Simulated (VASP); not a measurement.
# Si2Ge (P-6m2) in VASP: notebook

Runs on Si2Ge. Level: PBE. Tasks: relaxation of cell and atoms, single point.

Program: VASP 6.6.1. These are calculated values, not measurements. Logs are shortened: lines on timing, memory, paths and dates and some standing lists are left out, and cuts for length are marked.

### 1 The cell of the first run

Symmetry: P-6m2, No. 187, hexagonal system. Conventional cell: a = 2.892 Å, b = 2.892 Å, c = 13.713 Å, α = 90.00°, β = 90.00°, γ = 120.00°. Within 3.7 Å of Si (site symmetry -6m2) lie 12 Si at 2.83 to 2.89 Å. Si (site symmetry 3m) has 3 Ge at 2.83 Å and 9 Si at 2.83 to 2.89 Å within 3.7 Å. Within 3.7 Å of Si (site symmetry -6m2) lie 6 Ge at 2.83 Å and 6 Si at 2.89 Å. Ge (site symmetry 3m) has 6 Si at 2.83 Å and 6 Ge at 2.89 Å within 3.7 Å.

### 2 Relaxation of cell and atoms, PBE

Input file INCAR:

```
SYSTEM = Si2Ge
  PREC = Accurate
  ENCUT = 600
  EDIFF = 1E-6
  ISMEAR = 0
  SIGMA = 0.1
  LREAL = .FALSE.
  LASPH = .TRUE.
  NELM = 100
  ALGO = Normal
  ISIF = 3
  LWAVE = .FALSE.
  LCHARG = .FALSE.
  GGA = PE
  IBRION = 2
  NSW = 90
  EDIFFG = -0.04
```

Input file KPOINTS:

```
regular mesh
0
G
  6 6 2
  0 0 0
```

Input file POSCAR:

```
Si2Ge
1.0
    2.8924087400      0.0000000000      0.0000000000
   -1.4462043700      2.5048994500      0.0000000000
    0.0000000000      0.0000000000     13.7129361600
Si Ge
4 2
Direct
    0.3333333300      0.6666666700      0.0000000000
    0.6666666700      0.3333333300      0.8333333300
    0.6666666700      0.3333333300      0.1666666700
    0.6666666700      0.3333333300      0.5000000000
    0.3333333300      0.6666666700      0.6666666700
    0.3333333300      0.6666666700      0.3333333300
```

Potentials or basis: VASP PAW PBE potentials, release 64 (Si, Ge_d).

Run with:

```bash
$ cat potpaw_PBE.64/Si/POTCAR potpaw_PBE.64/Ge_d/POTCAR > POTCAR
$ mpirun -np 1 vasp_std > vasp.out
```

OUTCAR:

```text
SYSTEM = Si2Ge
   PREC = Accurate
   ENCUT = 600
   EDIFF = 1E-6
   ISMEAR = 0
   LREAL = .FALSE.
   LASPH = .TRUE.
   NELM = 100
   ISIF = 3
   GGA = PE
   IBRION = 2
   NSW = 90
   EDIFFG = -0.04

 ion  position               nearest neighbor table
   1  0.333  0.667  0.000-   2 2.83   3 2.83   2 2.83   3 2.83   2 2.83   3 2.83
   2  0.667  0.333  0.833-   5 2.83   5 2.83   5 2.83   1 2.83   1 2.83   1 2.83
   3  0.667  0.333  0.167-   6 2.83   6 2.83   6 2.83   1 2.83   1 2.83   1 2.83
   4  0.667  0.333  0.500-   5 2.83   6 2.83   5 2.83   6 2.83   5 2.83   6 2.83
   5  0.333  0.667  0.667-   2 2.83   2 2.83   2 2.83   4 2.83   4 2.83   4 2.83
   6  0.333  0.667  0.333-   3 2.83   3 2.83   3 2.83   4 2.83   4 2.83   4 2.83

  LATTYP: Found a hexagonal cell.
 ALAT       =     2.8924087400
 C/A-ratio  =     4.7410091009

  Lattice vectors:

 A1 = (   2.8924087400,   0.0000000000,   0.0000000000)
 A2 = (  -1.4462043700,   2.5048994500,   0.0000000000)
 A3 = (   0.0000000000,   0.0000000000,  13.7129361600)

Analysis of symmetry for initial positions (statically):
=====================================================================
 Subroutine PRICEL returns:
 Original cell was already a primitive cell.

 Routine SETGRP: Setting up the symmetry group for a
 hexagonal supercell.

 Subroutine GETGRP returns: Found 12 space group operations
 (whereof 12 operations were pure point group operations)
 out of a pool of 24 trial point group operations.

The static configuration has the point symmetry D_3h.

Analysis of symmetry for dynamics (positions and initial velocities):
=====================================================================
 Subroutine PRICEL returns:
 Original cell was already a primitive cell.

 Routine SETGRP: Setting up the symmetry group for a
 hexagonal supercell.

 Subroutine GETGRP returns: Found 12 space group operations
 (whereof 12 operations were pure point group operations)
 out of a pool of 24 trial point group operations.

The dynamic configuration has the point symmetry D_3h.

 Subroutine INISYM returns: Found 12 space group operations
 (whereof 12 operations are pure point group operations),
 and found     1 'primitive' translations

----------------------------------------------------------------------------------------

                                     Primitive cell

  volume of cell :      99.3529

  direct lattice vectors                    reciprocal lattice vectors
     2.892408740  0.000000000  0.000000000     0.345732602  0.199608811  0.000000000
    -1.446204370  2.504899450  0.000000000     0.000000000  0.399217621  0.000000000
     0.000000000  0.000000000 13.712936160     0.000000000  0.000000000  0.072923843

  length of vectors
     2.892408740  2.892408743 13.712936160     0.399217622  0.399217621  0.072923843

  position of ions in fractional coordinates (direct lattice)
     0.333333330  0.666666670  0.000000000
     0.666666670  0.333333330  0.833333330
     0.666666670  0.333333330  0.166666670
     0.666666670  0.333333330  0.500000000
     0.333333330  0.666666670  0.666666670
     0.333333330  0.666666670  0.333333330

  ion indices of the primitive-cell ions
   primitive index   ion index
                 1           1
                 2           2
                 3           3
                 4           4
                 5           5
                 6           6

----------------------------------------------------------------------------------------

 KPOINTS: regular mesh

Automatic generation of k-mesh.
 Grid dimensions read from file:
 generate k-points for:    6    6    2

 Generating k-lattice:

  Cartesian coordinates                     Fractional coordinates (reciprocal lattice)
     0.057622100  0.033268135  0.000000000     0.166666667  0.000000000  0.000000000
     0.000000000  0.066536270  0.000000000     0.000000000  0.166666667  0.000000000
     0.000000000  0.000000000  0.036461921     0.000000000  0.000000000  0.500000000

  Length of vectors
     0.066536270  0.066536270  0.036461921

  Shift w.r.t. Gamma in fractional coordinates (k-lattice)
     0.000000000  0.000000000  0.000000000

 Subroutine IBZKPT returns following result:
 ===========================================

 Found     14 irreducible k-points:

 Following reciprocal coordinates:
            Coordinates               Weight
  0.000000  0.000000  0.000000      1.000000
  0.166667  0.000000  0.000000      6.000000
  0.333333  0.000000  0.000000      6.000000
  0.500000  0.000000  0.000000      3.000000
  0.166667  0.166667  0.000000      6.000000
  0.333333  0.166667  0.000000     12.000000
  0.333333  0.333333  0.000000      2.000000
  0.000000  0.000000  0.500000      1.000000
  0.166667  0.000000  0.500000      6.000000
  0.333333  0.000000  0.500000      6.000000
  0.500000  0.000000  0.500000      3.000000
  0.166667  0.166667  0.500000      6.000000
  0.333333  0.166667  0.500000     12.000000
  0.333333  0.333333  0.500000      2.000000
   k-points           NKPTS =     14   k-points in BZ     NKDIM =     14   number of bands    NBANDS=     26
   number of dos      NEDOS =    301   number of ions     NIONS =      6
   total plane-waves  NPLWV =  64512
   dimension x,y,z NGX =    24 NGY =   24 NGZ =  112
   dimension x,y,z NGXF=    48 NGYF=   48 NGZF=  224
   ions per type =               4   2
   NGX,Y,Z   is equivalent  to a cutoff of  13.79, 13.79, 13.58 a.u.
   NGXF,Y,Z  is equivalent  to a cutoff of  27.59, 27.59, 27.16 a.u.
 SYSTEM =  Si2Ge
   PREC   = accura    normal or accurate (medium, high low for compatibility)
   ISTART =      0    job   : 0-new  1-cont  2-samecut
   ICHARG =      2    charge: 1-file 2-atom 10-const
   ISPIN  =      1    spin polarized calculation?
   LNONCOLLINEAR =      F non collinear calculations
   LSORBIT =      F    spin-orbit coupling
   LASPH  =      T    aspherical Exc in radial PAW
   ENCUT  =  600.0 eV  44.10 Ry    6.64 a.u.   5.78  5.78 27.39*2*pi/ulx,y,z
   NELM   =    100;   NELMIN=  2; NELMDL= -5     # of ELM steps
   EDIFF  = 0.1E-05   stopping-criterion for ELM
   LREAL  =      F    real-space projection
   EDIFFG = -.4E-01   stopping-criterion for IOM
   NSW    =     90    number of steps for IOM
   IBRION =      2    ionic relax: 0-MD 1-quasi-New 2-CG
   NFREE  =      1    steps in history (QN), initial steepest desc. (CG)
   ISIF   =      3    stress and relaxation
   ISYM   =      2    0-nonsym 1-usesym 2-fastsym
   POTIM  = 0.5000    time-step for ionic-motion
   TEBEG  =    0.0;   TEEND  =   0.0 temperature during run
   PSTRESS=    0.0 pullay stress
   NELECT =      44.0000    total number of electrons
   NUPDOWN=      -1.0000    fix difference up-down
   EMIN   =  10.00;   EMAX   =-10.00  energy-range for DOS
   EFERMI =   0.00;   METHOD = LEGACY
   ISMEAR =     0;   SIGMA  =   0.10  broadening in eV -4-tet -1-fermi 0-gaus
   EFERMI_NEDOS =   21; number of points for ismear=-14 and -15
   IALGO  =     38    algorithm
   IMIX   =      4    mixing-type and parameters
     AMIX     =   0.40;   BMIX     =  1.00
     AMIX_MAG =   1.60;   BMIX_MAG =  1.00
  volume/ion in A,a.u.               =      16.56       111.74
  Fermi-wavevector in a.u.,A,eV,Ry     =   1.247859  2.358112 21.186347  1.557153
  Thomas-Fermi vector in A             =   2.381972
   LORBIT       =      0    0 simple, 1 ext, 2 COOP (PROOUT), +10 PAW based schemes
   GGA     = PE    functional components
   LHFCALC =     F    Hartree Fock is set to
   AEXX    =    0.0000 exact exchange contribution
   IVDW    =     0    specifies the selected vdW correction
   LEPSILON=     F    determine dielectric tensor
   LRPA    =     F    only Hartree local field effects (RPA)
 conjugate gradient relaxation of ions
 non-spin polarized calculation
 Gauss-broadening in eV      SIGMA  =   0.10
  energy-cutoff  :      600.00
  volume of cell :       99.35
 maximum number of plane-waves:      3340
 NGX is ok and might be reduce to    24
   NGX = 11   NGY = 11   NGZ = 55

--------------------------------------- Ionic step        1  -------------------------------------------

 number of electron      43.9999996 magnetization

 Free energy of the ion-electron system (eV)
  ---------------------------------------------------
  ext. energy  EPLUGINS =         0.00000000
  ---------------------------------------------------
  free energy    TOTEN  =       -27.33076038 eV

  energy without entropy =      -27.32564013  energy(sigma->0) =      -27.32820025

------------------------ aborting loop because EDIFF is reached ----------------------------------------

  FORCE on cell =-STRESS in cart. coord.  units (eV):
  Direction    XX          YY          ZZ          XY          YZ          ZX
  --------------------------------------------------------------------------------------
  -------------------------------------------------------------------------------------
  Total        1.0322354      1.0322354     -2.9676387      0.0000000      0.0000000      0.0000000
  in kB       16.6459619     16.6459619    -47.8565287      0.0000000      0.0000000      0.0000000
  external PRESSURE =      -4.8548683 kB  Pullay stress =       0.0000000 kB
[... 101 lines left out ...]
  FREE ENERGIE OF THE ION-ELECTRON SYSTEM (eV)
  ---------------------------------------------------
  free  energy   TOTEN  =       -27.4623734645 eV

  energy  without entropy=      -27.4515163133  energy(sigma->0) =      -27.45694489

[... ionic steps 4 to 10 ...]

--------------------------------------- Ionic step       11  -------------------------------------------

 number of electron      43.9999985 magnetization

------------------------ aborting loop because EDIFF is reached ----------------------------------------

  FORCE on cell =-STRESS in cart. coord.  units (eV):
  Direction    XX          YY          ZZ          XY          YZ          ZX
  --------------------------------------------------------------------------------------
  -------------------------------------------------------------------------------------
  Total       -0.2578323     -0.2578323     -0.1016438      0.0000000     -0.0000000     -0.0000000
  in kB       -4.1105078     -4.1105078     -1.6204634      0.0000000     -0.0000000     -0.0000000
  external PRESSURE =      -3.2804930 kB  Pullay stress =       0.0000000 kB
[... 65 lines left out ...]
  energy  without entropy=      -27.4919411682  energy(sigma->0) =      -27.49640823

--------------------------------------- Ionic step       13  -------------------------------------------

 number of electron      43.9999988 magnetization

 Free energy of the ion-electron system (eV)
  ---------------------------------------------------
  ext. energy  EPLUGINS =         0.00000000
  ---------------------------------------------------
  free energy    TOTEN  =       -27.50186769 eV

  energy without entropy =      -27.49285313  energy(sigma->0) =      -27.49736041

 E-fermi :   8.1505     XC(G=0): -11.0449

 val. band max:        8.0583312761   @ k =   0.1667   0.1667   0.5000
 cond. band min:       8.2609443356   @ k =   0.5000   0.0000   0.0000
 fundamental gap:      0.2026130595
 Fermi energy:         8.1504721191

 k-point     1 :       0.0000    0.0000    0.0000
  band No.  band energies     occupation
      1     -16.4274      2.00000
      2     -16.4274      2.00000
      3     -16.4273      2.00000
      4     -16.4273      2.00000
      5     -16.4171      2.00000
      6     -16.4147      2.00000
[... 428 lines left out ...]
  FREE ENERGIE OF THE ION-ELECTRON SYSTEM (eV)
  ---------------------------------------------------
  free  energy   TOTEN  =       -27.5018676886 eV

  energy  without entropy=      -27.4928531284  energy(sigma->0) =      -27.49736041

 reached required accuracy - stopping structural energy minimisation
```

Wall time 3.3 min (1 thread of Intel Xeon 6975P-C (Granite Rapids), shared host); peak memory 0.26 GiB.

What came out:

| Property | Result |
| --- | --- |
| Free energy | -27.5019 eV |
| Relaxed volume | 16.64 Å³/atom |
| Relaxed cell | a = 3.076 Å, b = 3.076 Å, c = 12.184 Å, α = 90.00°, β = 90.00°, γ = 120.00° |
| Space group after relaxing (to 0.05 Å) | P-6m2 (No. 187) |
| Energy gained by relaxing | 28.5 meV/atom |
| Ionic steps | 13 |
| Pressure after relaxing | 0.1 GPa |
| Largest force after relaxing | 0.036 eV/Å |

Forces in eV/Å, atoms in the order of the input:
```
Si   0.000  0.000  0.000
Si   0.000  0.000  0.036
Si   0.000  0.000 -0.036
Si   0.000  0.000  0.000
Ge   0.000  0.000  0.009
Ge   0.000  0.000 -0.009
```

Stress tensor (GPa, compression positive):
```
0.08 0.00 0.00
0.00 0.08 0.00
0.00 0.00 0.18
```

Step by step:
```tsv
step	energy change (eV)	largest force (eV/Å)	pressure (GPa)	volume (Å³)
1	0.0000	0.4928	-0.49	99.35
2	-0.0660	0.5509	0.24	98.60
3	-0.1316	0.4935	0.55	97.67
4	-0.0753	0.3734	2.77	95.54
5	-0.1446	0.3021	0.43	99.14
6	-0.1457	0.2523	-0.93	101.91
7	-0.1536	0.2766	-0.27	100.65
8	-0.1536	0.2798	-0.21	100.53
9	-0.1623	0.1875	-0.14	100.52
10	-0.1660	0.0624	0.00	100.51
11	-0.1700	0.0601	-0.33	100.50
12	-0.1701	0.0712	-0.29	100.49
13	-0.1711	0.0364	0.11	99.82
```

Final structure:
```xyz
6
Lattice="3.0758 0.0000 0.0000 -1.5379 2.6637 0.0000 0.0000 0.0000 12.1838" Properties=species:S:1:pos:R:3 pbc="T T T"
Si    0.0000    1.7758   12.1838
Si    1.5379    0.8879   10.3028
Si    1.5379    0.8879    1.8809
Si    1.5379    0.8879    6.0919
Ge    0.0000    1.7758    8.2190
Ge    0.0000    1.7758    3.9648
```

Caveat: the k points lie up to 0.39 Å⁻¹ apart in the final cell; the bands computed are all filled at some k points, so no gap is given.

### 3 Single point, PBE

This run uses another cell than the first one, of 16.25 Å³/atom, 0.981 times its volume.

Input file INCAR:

```
SYSTEM = Si2Ge
PREC = Accurate
ENCUT = 520
EDIFF = 1E-7
ISMEAR = 0
SIGMA = 0.1
LREAL = .False.
LASPH = .True.
NELM = 60
ALGO = Normal
ISIF = 2
LWAVE = .False.
LCHARG = .True.
GGA = PE
LELF = .True.
LVHAR = .True.
NBANDS = 31
```

Input file KPOINTS:

```
regular mesh
0
Gamma
  18 18 4
  0 0 0
```

Input file POSCAR:

```
Si2Ge
1.0
    2.8188518990      0.0000000000      0.0000000000
   -1.4094259495      2.4411973541      0.0000000000
    0.0000000000      0.0000000000     14.1691927446
Si Ge
4 2
Direct
    0.3333333333      0.6666666667      0.0000000000
    0.6666666667      0.3333333333      0.8476895435
    0.6666666667      0.3333333333      0.1523104565
    0.6666666667      0.3333333333      0.5000000000
    0.3333333333      0.6666666667      0.6723709670
    0.3333333333      0.6666666667      0.3276290330
```

Potentials or basis: VASP PAW PBE potentials, release 64 (Si, Ge_d).

Run with:

```bash
$ cat potpaw_PBE.64/Si/POTCAR potpaw_PBE.64/Ge_d/POTCAR > POTCAR
$ mpirun -np 1 vasp_std > vasp.out
```

Wall time 3.8 min (1 thread of Intel Xeon 6975P-C (Granite Rapids), shared host); peak memory 0.42 GiB.

Results (log left out):

| Property | Result |
| --- | --- |
| Free energy | -27.6813 eV |
| Pressure | 0.0 GPa |
| Largest force | 0.008 eV/Å |
| Band gap on the k mesh | zero (band 22 reaches 15.94 eV, above the bottom of band 23 at 5.79 eV) |

Forces on the atoms (eV/Å):
```
Si   0.000  0.000  0.000
Si   0.000  0.000  0.002
Si   0.000  0.000 -0.002
Si   0.000  0.000  0.000
Ge   0.000  0.000  0.008
Ge   0.000  0.000 -0.008
```

Levels at points of the mesh, in eV from the Fermi level:
| k point | band 18 | band 19 | band 20 | band 21 | band 22 | band 23 | band 24 | band 25 | band 26 | band 27 |
| --- | --- | --- | --- | --- | --- | --- | --- | --- | --- | --- |
| (0.00, 0.00, 0.00) | -2.23 | -1.88 | 3.88 | 4.16 | 7.33 | 7.33 | 8.47 | 8.47 | 8.47 | 8.47 |
| (0.50, 0.00, 0.00) | -4.88 | -4.54 | -4.08 | -1.97 | -1.75 | -1.22 | 0.64 | 2.76 | 2.84 | 3.32 |
| (0.00, 0.00, 0.50) | -4.49 | 0.75 | 0.98 | 6.82 | 7.33 | 7.33 | 7.82 | 8.28 | 8.28 | 8.75 |
| (0.50, 0.00, 0.50) | -5.45 | -3.95 | -3.20 | -3.13 | -2.50 | 0.39 | 0.87 | 1.73 | 2.21 | 2.86 |

Follow-up:

There is a warning in the output of one of the VASP runs behind these results (Si2Ge, PBE, 6×6×2 mesh):

```
Your highest band is occupied at some k-points! Unless you are
performing a calculation for an insulator or semiconductor, without
unoccupied bands, you have included TOO FEW BANDS!! Please increase
the parameter NBANDS in file INCAR to ensure that the highest band
is unoccupied at all k-points. It is always recommended to include
a few unoccupied bands to accelerate the convergence of
molecular-dynamics runs (even for insulators or semiconductors),
since the presence of unoccupied bands improves wavefunction
prediction and helps to suppress 'band-crossings'.
```

With 26 bands the highest one wasn't always empty. A run without an empty band can't tell whether further states should be occupied, and if they should, its results are off.

The run was repeated with this line in the INCAR, all else as before:

```
NBANDS = 37
```

The warning no longer appears.

|  | first run | second run |
| --- | --- | --- |
| energy per atom, σ → 0 (eV) | -4.5829 | -4.5992 |
| relaxed volume per atom (Å³) | 16.64 | 16.44 |
| relaxed length of the first cell vector (Å) | 3.076 | 2.967 |
| relaxed length of the third cell vector (Å) | 12.184 | 12.938 |

The two relaxations end in noticeably different cells, so the difference may come largely from reaching another minimum, and not from the setting alone. The second run's values belong to that other cell.

Both runs used VASP 6.6.1, the later one in a build with local bug fixes that don't change this comparison. The second took 10 min on one core of an Intel Xeon 6975P-C, on a shared host.
